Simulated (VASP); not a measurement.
Input of a VASP 6.6.1 run:

Contents of INCAR:

```
SYSTEM = MgO
AGGAC = 1.0 ; AGGAX = 1.0
ALDAC = 0.0 ; ALDAX = 1.0
ALGO = Normal ; EDIFF = 1E-6
ENCUT = 600 ; GGA = B5
GGA_COMPAT = .False. ; ISIF = 2
ISMEAR = 1 ; IVDW = 12
LASPH = .True. ; LCHARG = .False.
LREAL = .False. ; LWAVE = .False.
NBANDS = 15 ; NELM = 120
PREC = Accurate ; SIGMA = 0.01
VDW_A1 = 0.4298 ; VDW_A2 = 4.2359
VDW_S6 = 1.0 ; VDW_S8 = 2.6996
```

The input KPOINTS:

```
k-points
0
Gamma
  11 11 11
  0 0 0
```

The input POSCAR:

```
MgO
1.0
    2.9656078100      0.0000000000      0.0000000000
    1.4828039050      2.5682917011      0.0000000000
    1.4828039050      0.8560972337      2.4214086372
Mg O
1 1
Direct
    0.0000000000      0.0000000000      0.0000000000
    0.5000000000      0.5000000000      0.5000000000
```

Potentials or basis: VASP PAW PBE potentials, release 64 (Mg_sv, O).

The run is started by

```sh
$ cat potpaw_PBE.64/Mg_sv/POTCAR potpaw_PBE.64/O/POTCAR > POTCAR
$ mpirun -np 1 vasp_std > vasp.out
```

(1) Estimate the pressure.

(2) Estimate the dispersion energy per atom.

(3) Predict the band gap on the k mesh.

Answers

(1) -2.2 GPa.

(2) -0.646 eV.

(3) 5.17 eV, direct.

Caveat: the cutoff is under 1.25 times the usual one of these potentials, so pressure, stress and relaxed cells hold a basis-set (Pulay) error; the PAW data sets were made with another functional, which shifts forces and pressure a little.

Refining the calculation:

A setting needs another look in the VASP run above. ENCUT = 600 eV leaves little margin over the default cutoff (ENMAX) of the Mg_sv potential. An incomplete basis shows most in the stress, where it acts as a false pressure (Pulay stress), and so also in a relaxed cell. The usual choice for stresses is about 1.3 times the largest ENMAX.

The run was repeated with this line in the INCAR, all else as before:

```
ENCUT = 650
```

|  | first run | second run |
| --- | --- | --- |
| pressure (GPa) | -2.18 | -2.47 |
| gap on the k mesh (eV) | 5.17 | 5.17 |

With the change the pressure falls by 0.29 GPa. As far as this setting goes, the second run's values are the better ones. The other settings and the input cell are as before, and weren't tested.

Both runs used VASP 6.6.1, the later one in a build with local bug fixes that don't change this comparison. The second took 20 s on one core of an Intel Xeon 6975P-C, on a shared host.
